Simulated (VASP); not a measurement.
The system is Ir.

```
Ir
1.0
     2.71486    0.00000    0.00000
    -1.35743    2.35114    0.00000
     0.00000    0.00000    8.86674
Ir
4
Direct
  0.00000 0.00000 0.00000
  0.00000 0.00000 0.50000
  0.33333 0.66667 0.25000
  0.66667 0.33333 0.75000
```

```yaml
Program: VASP 6.6.1
Task: relaxation of cell and atoms
Functional: LDA
Potentials_or_basis: VASP PAW LDA potentials, release 64 (Ir)
Cutoff: 500 eV
k_mesh: 13 × 13 × 4
Occupations: fermi-dirac, width 0.1 eV
Spin: no spin polarisation
```

At the start: pressure -5.1 GPa; volume 14.15 Å³/atom.

Question: Where does the relaxation end?

Answer: Over 4 steps the energy falls by 3.0 meV/atom and the volume is 13.96 Å³/atom (-1.3 %); space group P6_3/mmc (No. 194, to 0.05 Å).

Step by step:
```csv
step,energy change (eV),largest force (eV/Å),pressure (GPa),volume (Å³)
1,0.0000,0.0000,-5.13,56.60
2,0.1966,0.0000,24.41,52.96
3,-0.0120,0.0000,-0.14,55.87
4,-0.0120,0.0000,-0.02,55.85
```

Final structure:
```
Ir
1.0
     2.70287    0.00000    0.00000
    -1.35144    2.34076    0.00000
     0.00000    0.00000    8.82831
Ir
4
Direct
  0.00000 0.00000 0.00000
  0.00000 0.00000 0.50000
  0.33333 0.66667 0.25000
  0.66667 0.33333 0.75000
```

Time and hardware: the LDA cell relaxation behind this (4 atoms in its input) took 3.6 min on one MPI rank of AMD EPYC 7R43 (Zen 3). The command was `mpirun -np 1 vasp_std > vasp.out`. The host was shared with other jobs, which can slow a run.

Checking the settings:

The output of the VASP run above holds a warning:

```
Your highest band is occupied at some k-points! Unless you are
performing a calculation for an insulator or semiconductor, without
unoccupied bands, you have included TOO FEW BANDS!! Please increase
the parameter NBANDS in file INCAR to ensure that the highest band
is unoccupied at all k-points. It is always recommended to include
a few unoccupied bands to accelerate the convergence of
molecular-dynamics runs (even for insulators or semiconductors),
since the presence of unoccupied bands improves wavefunction
prediction and helps to suppress 'band-crossings'.
```

With 22 bands the highest one wasn't always empty. A run without an empty band can't tell whether further states should be occupied, and if they should, its results are off.

So the calculation was run again with this line in the INCAR, and nothing else changed:

```
NBANDS = 31
```

The warning no longer appears.

|  | first run | second run |
| --- | --- | --- |
| relaxed volume per atom (Å³) | 13.96 | 13.96 |
| relaxed length of the first cell vector (Å) | 2.703 | 2.703 |
| relaxed length of the third cell vector (Å) | 8.828 | 8.828 |

Here the values hardly move, which could only be known by checking.

Both runs used VASP 6.6.1, the later one in a build with local bug fixes. The second took 198 s on one core of an Intel Xeon Platinum 8259CL, on a shared host.
